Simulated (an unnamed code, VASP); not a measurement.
## Cross-check of ZrSeS between VASP and the unnamed code

One calculation is typed for both programs; each brings its own data sets. How far apart do they land? The cell is taken from a series of runs on this material, whose earlier steps may have relaxed, scaled, displaced or heated it; both programs get it as it stands.

Main program and level: unnamed code; plane waves, with VASP 6.6.1 beside it; PBEsol.

**1. Starting point**

The cell holds 3 atoms: 1 Zr, 1 S and 1 Se. Cell: a = 3.833 Å, b = 3.723 Å, c = 30.000 Å, α = 90.0°, β = 90.0°, γ = 121.0°. Vacuum lies along c.

Coordinates:

```xyz
3
Lattice="3.8327 0.0000 0.0000 -1.9164 3.1916 0.0000 0.0000 0.0000 30.0000" Properties=species:S:1:pos:R:3
Zr    1.9164    3.1858   10.0505
S     0.0000    2.1497   11.4015
Se    1.9164    1.0476    8.4480
```

**2. VASP: zone-centre phonons, PBEsol**

Second derivatives magnify differences that forces hide, and they need a tight electronic threshold.

Lines of VASP's logs that name or quote its potential files are left out.

Contents of INCAR:

```
SYSTEM = ZrSeS
PREC = Accurate
ENCUT = 500
EDIFF = 1E-08
NELM = 120
ISMEAR = 0
SIGMA = 0.01
LREAL = .FALSE.
ALGO = Normal
GGA = PS
NBANDS = 18
LASPH = .TRUE.
LORBIT = 11
LWAVE = .FALSE.
LCHARG = .FALSE.
ISIF = 2
LDIPOL = .TRUE.
IDIPOL = 3
DIPOL = 0.5 0.5 0.332
LVHAR = .TRUE.
IBRION = 8
GGA_COMPAT = .FALSE.
EFERMI = MIDGAP
NELMDL = -8
KPAR = 2
```

Contents of POSCAR:

```
ZrSeS
1.0
    3.8327475170      0.0000000000      0.0000000000
   -1.9163737585      3.1915929962      0.0000000000
    0.0000000000      0.0000000000     30.0000000000
Zr S Se
1 1 1
Direct
    0.9990986952      0.9981973904      0.3350157876
    0.3367757778      0.6735515556      0.3800501952
    0.6641255270      0.3282510539      0.2816006839
```

Contents of KPOINTS:

```
Automatic mesh
0
Gamma
12 12 1
0 0 0
```

The projector-augmented-wave data sets are Zr_sv, S and Se (PBE family, release 64).

Run with:

```bash
mpirun -np 2 vasp_std
```

Numbers of over 12 decimals in the logs are rounded to 6 here.

The log of the run:

```text
[banner, memory and clock lines left out]
running    2 mpi-ranks, on    1 nodes
 distrk:  each k-point on    1 cores,    2 groups
 distr:  one band on    1 cores,    1 groups

 POSCAR found type information on POSCAR ZrS Se
 POSCAR found :  3 types and       3 ions
|                                                                             |
|               ----> ADVICE to this user running VASP <----                  |
|                                                                             |
|     You enforced a specific xc type in the INCAR file but a different       |
|     [... a line on the potential file left out ...]
|     I HOPE YOU KNOW WHAT YOU ARE DOING!                                     |
|                                                                             |

 LDA part: xc-table for (Slater+PW92), standard interpolation
 POSCAR, INCAR and KPOINTS ok, starting setup
 FFT: planning ... GRIDC
 FFT: planning ... GRID_SOFT
 FFT: planning ... GRID
 WAVECAR not read
 entering main loop
       N       E                     dE             d eps       ncg     rms          rms(c)
DAV:   1     0.167490357606E+03    0.16749E+03   -0.96101E+03  1996   0.926E+02
DAV:   2    -0.149531426224E+01   -0.16899E+03   -0.16441E+03  2172   0.212E+02
DAV:   3    -0.226928645742E+02   -0.21198E+02   -0.21143E+02  2738   0.690E+01
DAV:   4    -0.234831192936E+02   -0.79025E+00   -0.78892E+00  2310   0.115E+01
DAV:   5    -0.235128671606E+02   -0.29748E-01   -0.29738E-01  2504   0.209E+00
DAV:   6    -0.235133782449E+02   -0.51108E-03   -0.51097E-03  2256   0.296E-01
DAV:   7    -0.235133942263E+02   -0.15981E-04   -0.15981E-04  2494   0.448E-02
DAV:   8    -0.235133945913E+02   -0.36494E-06   -0.36486E-06  2296   0.762E-03    0.149E+01
DAV:   9    -0.216864730353E+02    0.18269E+01   -0.61121E+00  1700   0.137E+01    0.653E+00
DAV:  10    -0.216075218002E+02    0.78951E-01   -0.60890E-01  2332   0.421E+00    0.246E+00
DAV:  11    -0.216041742896E+02    0.33475E-02   -0.70441E-02  2112   0.162E+00    0.601E-01
DAV:  12    -0.216026570448E+02    0.15172E-02   -0.78767E-03  2032   0.629E-01    0.281E-01
DAV:  13    -0.216020866445E+02    0.57040E-03   -0.12762E-03  2200   0.231E-01    0.107E-01
DAV:  14    -0.216019059155E+02    0.18073E-03   -0.15688E-04  2232   0.656E-02    0.468E-02
[...]
DAV:  23    -0.216023991822E+02   -0.91187E-05   -0.22646E-07  1888   0.130E-03    0.368E-04
DAV:  24    -0.216024048920E+02   -0.57098E-05   -0.19044E-07  1958   0.103E-03    0.511E-04
DAV:  25    -0.216024076485E+02   -0.27565E-05   -0.55908E-08  1902   0.586E-04    0.180E-04
DAV:  26    -0.216024087001E+02   -0.10515E-05   -0.13346E-08  1744   0.295E-04    0.252E-04
DAV:  27    -0.216024090857E+02   -0.38558E-06   -0.12348E-09  1708   0.166E-04    0.744E-05
DAV:  28    -0.216024091944E+02   -0.10872E-06    0.50604E-10  1508   0.805E-05    0.337E-05
DAV:  29    -0.216024092475E+02   -0.53158E-07    0.76577E-10  1374   0.519E-05    0.104E-05
DAV:  30    -0.216024092552E+02   -0.76520E-08    0.95263E-10  1200   0.202E-05
   1 F= -.21602409E+02 E0= -.21602409E+02  d E =0.000000E+00
 Linear response reoptimize wavefunctions to high precision
DAV:   1    -0.216024092597E+02   -0.44856E-08    0.95426E-10  1390   0.156E-05
DAV:   2    -0.216024092597E+02   -0.45475E-10    0.97148E-10  1068   0.412E-06
 Linear response DOF=           9
 Linear response progress:
  Degree of freedom:   1/  9
       N       E                     dE             d eps       ncg     rms          rms(c)
RMM:   1    -0.719732280210E+00   -0.71973E+00    0.29902E+00  2938   0.146E+01
RMM:   2    -0.667084906838E+00    0.52647E-01   -0.22103E-01  4283   0.288E+00    0.228E-01
RMM:   3    -0.669317480848E+00   -0.22326E-02   -0.39398E-02  5137   0.916E-01    0.961E-02
RMM:   4    -0.671750865389E+00   -0.24334E-02   -0.91072E-03  6498   0.333E-01    0.556E-02
RMM:   5    -0.672128470580E+00   -0.37761E-03   -0.65682E-04  6618   0.111E-01    0.234E-02
RMM:   6    -0.672067766915E+00    0.60704E-04   -0.14056E-04  6732   0.563E-02    0.446E-03
RMM:   7    -0.672040001197E+00    0.27766E-04   -0.50514E-05  7061   0.304E-02    0.175E-03
[...]
RMM:   3    -0.103760133047E+00   -0.43382E-03   -0.13645E-03  3304   0.183E-01    0.669E-02
RMM:   4    -0.104205564120E+00   -0.44543E-03   -0.45827E-04  3265   0.912E-02    0.223E-02
RMM:   5    -0.104302344273E+00   -0.96780E-04   -0.12133E-04  3675   0.399E-02    0.124E-02
RMM:   6    -0.104285578737E+00    0.16766E-04   -0.22866E-05  3771   0.162E-02    0.436E-03
RMM:   7    -0.104298836944E+00   -0.13258E-04   -0.99913E-06  3868   0.756E-03    0.185E-03
RMM:   8    -0.104305034229E+00   -0.61973E-05   -0.63876E-06  3962   0.372E-03    0.859E-04
RMM:   9    -0.104306710739E+00   -0.16765E-05   -0.71913E-06  4045   0.190E-03    0.339E-04
RMM:  10    -0.104305241283E+00    0.14695E-05   -0.31810E-06  4007   0.103E-03    0.184E-04
RMM:  11    -0.104305674262E+00   -0.43298E-06   -0.67649E-06  4111   0.560E-04    0.883E-05
RMM:  12    -0.104305719712E+00   -0.45450E-07   -0.11318E-06  4210   0.285E-04    0.583E-05
RMM:  13    -0.104305646314E+00    0.73399E-07   -0.15212E-06  4083   0.144E-04    0.105E-05
RMM:  14    -0.104305642614E+00    0.36998E-08   -0.63762E-07  4197   0.770E-05    0.131E-05
[...]
RMM:  17    -0.132274390591E+00    0.50244E-06    0.84075E-07  4096   0.136E-04    0.200E-05
RMM:  18    -0.132274087901E+00    0.30269E-06    0.48697E-07  4102   0.648E-05    0.122E-05
RMM:  19    -0.132273490403E+00    0.59750E-06    0.37697E-08  3446   0.775E-05    0.625E-06
RMM:  20    -0.132273442107E+00    0.48296E-07   -0.63674E-09  4047   0.283E-05    0.519E-06
RMM:  21    -0.132273428939E+00    0.13168E-07   -0.10672E-08  3977   0.153E-05    0.274E-06
RMM:  22    -0.132273409594E+00    0.19345E-07   -0.20793E-08  3507   0.161E-05    0.146E-06
RMM:  23    -0.132273417211E+00   -0.76173E-08   -0.22294E-08  3832   0.836E-06    0.938E-07
 first order change of Fermi-energy  -0.13287E+01
 force on displaced ion       2 direction 3 :   0.000  -0.343  -2.124
 Linear response progress:
  Degree of freedom:   7/  9
       N       E                     dE             d eps       ncg     rms          rms(c)
RMM:   1    -0.859242769049E-01   -0.85924E-01   -0.20434E-02  6819   0.124E+00
RMM:   2    -0.795426518862E-01    0.63816E-02   -0.77335E-03  5246   0.374E-01    0.905E-02
RMM:   3    -0.798848176067E-01   -0.34217E-03   -0.10301E-03  5731   0.128E-01    0.524E-02
RMM:   4    -0.803087061849E-01   -0.42389E-03   -0.32453E-04  5590   0.802E-02    0.100E-02
RMM:   5    -0.802914132277E-01    0.17293E-04   -0.10613E-04  6228   0.328E-02    0.601E-03
RMM:   6    -0.802962709842E-01   -0.48578E-05   -0.19690E-05  6616   0.144E-02    0.333E-03
RMM:   7    -0.803075706663E-01   -0.11300E-04   -0.35829E-06  6792   0.647E-03    0.214E-03
RMM:   8    -0.803111113462E-01   -0.35407E-05   -0.14146E-05  6709   0.348E-03    0.488E-04
RMM:   9    -0.803131893667E-01   -0.20780E-05    0.11299E-05  6966   0.174E-03    0.312E-04
RMM:  10    -0.803132815503E-01   -0.92184E-07   -0.23508E-06  7071   0.869E-04    0.981E-05
RMM:  11    -0.803134909929E-01   -0.20944E-06    0.31541E-06  7090   0.451E-04    0.702E-05
RMM:  12    -0.803133857488E-01    0.10524E-06   -0.82009E-07  7134   0.239E-04    0.120E-05
RMM:  13    -0.803133892732E-01   -0.35244E-08    0.69590E-07  7132   0.126E-04    0.134E-05
RMM:  14    -0.803134160206E-01   -0.26747E-07   -0.36938E-07  7155   0.690E-05    0.711E-06
RMM:  15    -0.803134333595E-01   -0.17339E-07    0.23331E-07  7215   0.370E-05    0.498E-06
RMM:  16    -0.803134357813E-01   -0.24218E-08   -0.99778E-08  7057   0.202E-05    0.225E-06
 first order change of Fermi-energy  -0.37532E-03
 force on displaced ion       3 direction 1 :  -3.256  -0.006   0.001
 Linear response progress:
  Degree of freedom:   8/  9
       N       E                     dE             d eps       ncg     rms          rms(c)
RMM:   1    -0.852409032199E-01   -0.85241E-01   -0.22655E-02  3968   0.124E+00
RMM:   2    -0.787749038557E-01    0.64660E-02   -0.81422E-03  3111   0.381E-01    0.913E-02
RMM:   3    -0.791334961399E-01   -0.35859E-03   -0.11623E-03  3384   0.131E-01    0.535E-02
RMM:   4    -0.795528197884E-01   -0.41932E-03   -0.33378E-04  3237   0.814E-02    0.995E-03
RMM:   5    -0.795389722536E-01    0.13848E-04   -0.10724E-04  3720   0.332E-02    0.654E-03
RMM:   6    -0.795413717970E-01   -0.23995E-05   -0.21622E-05  3872   0.148E-02    0.317E-03
RMM:   7    -0.795519830691E-01   -0.10611E-04   -0.61422E-06  3930   0.674E-03    0.167E-03
RMM:   8    -0.795546520058E-01   -0.26689E-05   -0.11031E-05  3942   0.355E-03    0.565E-04
RMM:   9    -0.795565753118E-01   -0.19233E-05    0.59085E-06  4083   0.187E-03    0.238E-04
RMM:  10    -0.795570298113E-01   -0.45450E-06   -0.24005E-06  4054   0.964E-04    0.851E-05
RMM:  11    -0.795568966626E-01    0.13315E-06    0.18244E-06  4148   0.503E-04    0.509E-05
RMM:  12    -0.795570747561E-01   -0.17809E-06   -0.12563E-06  4051   0.278E-04    0.323E-05
RMM:  13    -0.795570597776E-01    0.14978E-07    0.49592E-07  4120   0.154E-04    0.184E-05
RMM:  14    -0.795570020382E-01    0.57739E-07   -0.47969E-07  4132   0.859E-05    0.124E-05
RMM:  15    -0.795570526978E-01   -0.50660E-07    0.40182E-08  3803   0.521E-05    0.683E-06
RMM:  16    -0.795570677368E-01   -0.15039E-07   -0.10114E-07  4071   0.310E-05    0.627E-06
RMM:  17    -0.795570581440E-01    0.95928E-08    0.23699E-08  4138   0.169E-05    0.478E-06
 first order change of Fermi-energy  -0.92842E-01
 force on displaced ion       3 direction 2 :   0.000  -3.590  -0.461
 Linear response progress:
  Degree of freedom:   9/  9
       N       E                     dE             d eps       ncg     rms          rms(c)
RMM:   1    -0.135002751595E+00   -0.13500E+00   -0.85838E-02  4079   0.152E+00
RMM:   2    -0.111032411503E+00    0.23970E-01   -0.10251E-02  3112   0.540E-01    0.193E-01
RMM:   3    -0.109459279233E+00    0.15731E-02   -0.52174E-03  3023   0.256E-01    0.108E-01
[... 3 lines left out ...]
RMM:   7    -0.109803014458E+00   -0.57907E-04   -0.15550E-05  3753   0.144E-02    0.469E-03
RMM:   8    -0.109866378265E+00   -0.63364E-04   -0.10748E-05  3527   0.925E-03    0.223E-03
RMM:   9    -0.109883873556E+00   -0.17495E-04   -0.40659E-06  3919   0.454E-03    0.111E-03
RMM:  10    -0.109918455181E+00   -0.34582E-04   -0.14960E-06  3497   0.355E-03    0.647E-04
RMM:  11    -0.109936475200E+00   -0.18020E-04    0.82910E-07  3730   0.255E-03    0.420E-04
RMM:  12    -0.109942153927E+00   -0.56787E-05   -0.24313E-07  3895   0.144E-03    0.231E-04
RMM:  13    -0.109944469507E+00   -0.23156E-05    0.17738E-06  3861   0.924E-04    0.140E-04
RMM:  14    -0.109944610327E+00   -0.14082E-06   -0.70400E-07  3625   0.859E-04    0.108E-04
RMM:  15    -0.109943842923E+00    0.76740E-06   -0.11127E-06  3904   0.452E-04    0.925E-05
RMM:  16    -0.109943038617E+00    0.80431E-06   -0.95667E-07  3575   0.353E-04    0.437E-05
RMM:  17    -0.109942080088E+00    0.95853E-06    0.47301E-09  3996   0.170E-04    0.199E-05
RMM:  18    -0.109941460637E+00    0.61945E-06   -0.20131E-07  3755   0.969E-05    0.175E-05
RMM:  19    -0.109941306447E+00    0.15419E-06   -0.16999E-08  4036   0.505E-05    0.494E-06
RMM:  20    -0.109941133396E+00    0.17305E-06   -0.99034E-08  3589   0.355E-05    0.388E-06
RMM:  21    -0.109941129408E+00    0.39874E-08   -0.23319E-08  4036   0.191E-05    0.402E-06
 first order change of Fermi-energy  -0.57238E+00
 force on displaced ion       3 direction 3 :   0.000  -0.502  -2.475
 Linear response finished
```

Parts of OUTCAR (step 2):

```text
ion  position               nearest neighbor table
   1  0.999  0.998  0.335-   2 2.54   2 2.56   2 2.56   3 2.67   3 2.71   3 2.71
   2  0.337  0.674  0.380-   1 2.54   1 2.56   1 2.56
   3  0.664  0.328  0.282-   1 2.67   1 2.71   1 2.71

  LATTYP: Found a base centered orthorhombic cell.
 ALAT       =     3.8327475170
 B/A-ratio  =     1.6654334688
 C/A-ratio  =     7.8272831349

 Subroutine GETGRP returns: Found  2 space group operations
 (whereof  2 operations were pure point group operations)

The static configuration has the point symmetry C_1h.

 Found     43 irreducible k-points:

   k-points           NKPTS =     43   k-points in BZ     NKDIM =     43   number of bands    NBANDS=     18

   dimension x,y,z NGX =    28 NGY =   28 NGZ =  224
   dimension x,y,z NGXF=    56 NGYF=   56 NGZF=  448

   ENCUT  =  500.0 eV  36.75 Ry    6.06 a.u.   6.99  6.79 54.70*2*pi/ulx,y,z

   NELECT =      24.0000    total number of electrons

 k-points in reciprocal lattice and weights: Automatic mesh
   0.00000000  0.00000000  0.00000000       0.007
   0.08333333  0.00000000  0.00000000       0.028
   0.16666667  0.00000000  0.00000000       0.028
   0.25000000  0.00000000  0.00000000       0.028
   0.33333333  0.00000000  0.00000000       0.028
   0.41666667  0.00000000  0.00000000       0.028
   0.50000000  0.00000000  0.00000000       0.014
   0.00000000  0.08333333  0.00000000       0.014
   0.08333333  0.08333333  0.00000000       0.028
[...]
0.16666667  0.41666667  0.00000000       0.014
   0.00000000  0.50000000  0.00000000       0.007

 dipolmoment           0.000000      0.000000     -0.006892 electrons x Angstroem

 average (electrostatic) potential at core
       1 -87.8040       2 -94.7078       3 -60.9393

  Total       -1.9409833     -0.3925060      0.0438954      0.0000000      0.0037467      0.0000000
  in kB       -8.4740964     -1.7136333      0.1916421      0.0000000      0.0163577      0.0000000
  external PRESSURE =      -3.3320292 kB  Pullay stress =       0.0000000 kB

  energy-cutoff  :      500.00
  volume of cell :      366.98
      direct lattice vectors                 reciprocal lattice vectors
     3.832747517  0.000000000  0.000000000     0.260909438  0.156661580  0.000000000
    -1.916373759  3.191592996  0.000000000     0.000000000  0.313323159  0.000000000
     0.000000000  0.000000000 30.000000000     0.000000000  0.000000000  0.033333333

 POSITION                                       TOTAL-FORCE (eV/Angst)
 -----------------------------------------------------------------------------------
      1.91637      3.18584     10.05047         0.000000      0.000304      0.005894
      0.00000      2.14970     11.40151         0.000000      0.001155      0.017821
      1.91637      1.04764      8.44802        -0.000000     -0.001459     -0.023715
 -----------------------------------------------------------------------------------
    total drift:                               -0.000000      0.000038      0.000105

 Eigenvectors and eigenvalues of the dynamical matrix
 ----------------------------------------------------

   1 f  =   10.692664 THz    67.183991 2PiTHz  356.668887 cm-1    44.221286 meV
             X         Y         Z           dx          dy          dz
      1.916374  3.185840 10.050474     0.000000    0.029713    0.959596
      0.000000  2.149702 11.401506     0.000000   -0.030047   -0.262041
      1.916374  1.047644  8.448021    -0.000000   -0.012811   -0.092526

   2 f  =    7.041355 THz    44.242136 2PiTHz  234.874311 cm-1    29.120690 meV
             X         Y         Z           dx          dy          dz
      1.916374  3.185840 10.050474    -0.000000    0.053912   -0.127084
      0.000000  2.149702 11.401506     0.000000   -0.253202   -0.673001
      1.916374  1.047644  8.448021    -0.000000    0.103117    0.673252

   3 f  =    6.601837 THz    41.480566 2PiTHz  220.213581 cm-1    27.302992 meV
             X         Y         Z           dx          dy          dz
      1.916374  3.185840 10.050474     0.000000   -0.233666   -0.001455
      0.000000  2.149702 11.401506    -0.000000    0.878341   -0.190169
      1.916374  1.047644  8.448021     0.000000   -0.308757    0.205961

   4 f  =    6.539418 THz    41.088378 2PiTHz  218.131521 cm-1    27.044850 meV
             X         Y         Z           dx          dy          dz
      1.916374  3.185840 10.050474    -0.241308   -0.000000   -0.000000
      0.000000  2.149702 11.401506     0.914788    0.000000   -0.000000
      1.916374  1.047644  8.448021    -0.323933   -0.000000    0.000000

   5 f  =    3.579813 THz    22.492631 2PiTHz  119.409722 cm-1    14.804912 meV
             X         Y         Z           dx          dy          dz
      1.916374  3.185840 10.050474    -0.000000    0.700637   -0.043111
      0.000000  2.149702 11.401506     0.000000   -0.066587   -0.031739
      1.916374  1.047644  8.448021     0.000000   -0.708273   -0.012532

   6 f  =    3.334686 THz    20.952451 2PiTHz  111.233154 cm-1    13.791147 meV
             X         Y         Z           dx          dy          dz
      1.916374  3.185840 10.050474    -0.702072   -0.000000    0.000000
      0.000000  2.149702 11.401506     0.065885   -0.000000    0.000000
      1.916374  1.047644  8.448021     0.709052    0.000000    0.000000

   7 f/i=    0.005504 THz     0.034584 2PiTHz    0.183602 cm-1     0.022764 meV
             X         Y         Z           dx          dy          dz
      1.916374  3.185840 10.050474     0.000000   -0.670545   -0.000074
      0.000000  2.149702 11.401506     0.000000   -0.398329    0.000045
      1.916374  1.047644  8.448021     0.000000   -0.625862   -0.000221

   8 f/i=    0.007610 THz     0.047813 2PiTHz    0.253830 cm-1     0.031471 meV
             X         Y         Z           dx          dy          dz
      1.916374  3.185840 10.050474     0.669975    0.000000    0.000000
      0.000000  2.149702 11.401506     0.398524    0.000000   -0.000000
      1.916374  1.047644  8.448021     0.626349    0.000000    0.000000

   9 f/i=    5.966212 THz    37.486816 2PiTHz  199.011415 cm-1    24.674260 meV
             X         Y         Z           dx          dy          dz
      1.916374  3.185840 10.050474    -0.000000    0.032971    0.247316
      0.000000  2.149702 11.401506    -0.000000   -0.020083    0.664253
      1.916374  1.047644  8.448021    -0.000000   -0.022773    0.703984

 ELASTIC MODULI CONTR FROM IONIC RELAXATION (kBar)
 Direction    XX          YY          ZZ          XY          YZ          ZX
 --------------------------------------------------------------------------------
 XX         -86.3797    -55.7109   -117.6753      0.0000     40.0608     -0.0000
 YY         -55.7109    -97.9045   -121.6563      0.0000    -56.5199     -0.0000
 ZZ        -117.6753   -121.6563   -194.9586      0.0000     -6.7910     -0.0000
 XY           0.0000      0.0000      0.0000    -14.3947     -0.0000     39.6850
 YZ          40.0608    -56.5199     -6.7910     -0.0000   -139.1583      0.0000
 ZX          -0.0000     -0.0000     -0.0000     39.6850      0.0000   -113.2709
 --------------------------------------------------------------------------------

 vacuum level on the upper side and lower side of the slab         1.985         2.087
```

The gap is read on the k-mesh alone, so it is an upper bound where the band edges lie off the mesh. Energies printed during the response cycles are not total energies of the cell. The PAW data sets were made with PBE, which is usual practice but a small mismatch for other functionals.

**Going back: the dipole correction in a response run**

The input of VASP's phonon run in step 2 combines linear response (IBRION = 8) with the dipole correction (LDIPOL). VASP doesn't warn of that, but in this version the combination can spoil the modes that move atoms along the normal. The modes show it: a free slab can be moved in any direction at no cost, so three of them must be zero, yet only two lie within 10 cm⁻¹ of zero.

The rerun leaves the dipole correction out. Changes to INCAR:

```diff
-LDIPOL = .TRUE.
-IDIPOL = 3
-DIPOL = 0.5 0.5 0.332
-LVHAR = .TRUE.
-KPAR = 2
+KPAR = 16
```

KPAR shares the k points among the ranks. Before and after:

| run | LDIPOL |
| --- | --- |
| first run | on |
| rerun | off |
| finite displacements | on |

The modes in cm⁻¹, with imaginary ones negative and each column sorted, so that a row need not be the same vibration throughout:

| no. | first run | rerun | finite displacements |
| --- | --- | --- | --- |
| 1 | -199.0 | -0.1 | -0.1 |
| 2 | -0.3 | 0.0 | -0.1 |
| 3 | -0.2 | 0.0 | 0.0 |
| 4 | 111.2 | 111.0 | 111.1 |
| 5 | 119.4 | 117.9 | 118.0 |
| 6 | 218.1 | 218.1 | 218.1 |
| 7 | 220.2 | 220.2 | 220.2 |
| 8 | 234.9 | 221.6 | 221.7 |
| 9 | 356.7 | 305.6 | 306.2 |

Finite displacements (IBRION = 6) are an independent check, and do work with the dipole correction. Row by row, the rerun and that check differ by at most 0.7 cm⁻¹. Differences are taken before rounding. The first run was on 2 MPI ranks of AMD EPYC 9R45 (Zen 5), shared host. The new runs used another build of VASP 6.6.1, on 16 MPI ranks of AMD EPYC (Zen 4) in a virtual machine, shared host.

Row by row, the first run and the rerun differ most at no. 1 (-199.0 against -0.1 cm⁻¹), no. 8 (234.9 against 221.6 cm⁻¹) and no. 9 (356.7 against 305.6 cm⁻¹). The new values replace the first ones. The other numbers above are still those of the first settings.

(Continued in part 2 of 2.)

[Lines on the potential files, build, host, timing and source positions are cut from VASP's logs without a mark.]

[Logs are printed without paths, hosts, clocks, repeated set-up lines and the standing remarks that a program may print on its own settings, such as how far it seeks lower states.]

[Hosts, paths, dates, database ids (printed as entryN), source tags and the programs' standing remarks are cut or masked in the printed files.]

[VASP runs that did not converge can be left out without a line of their own.]
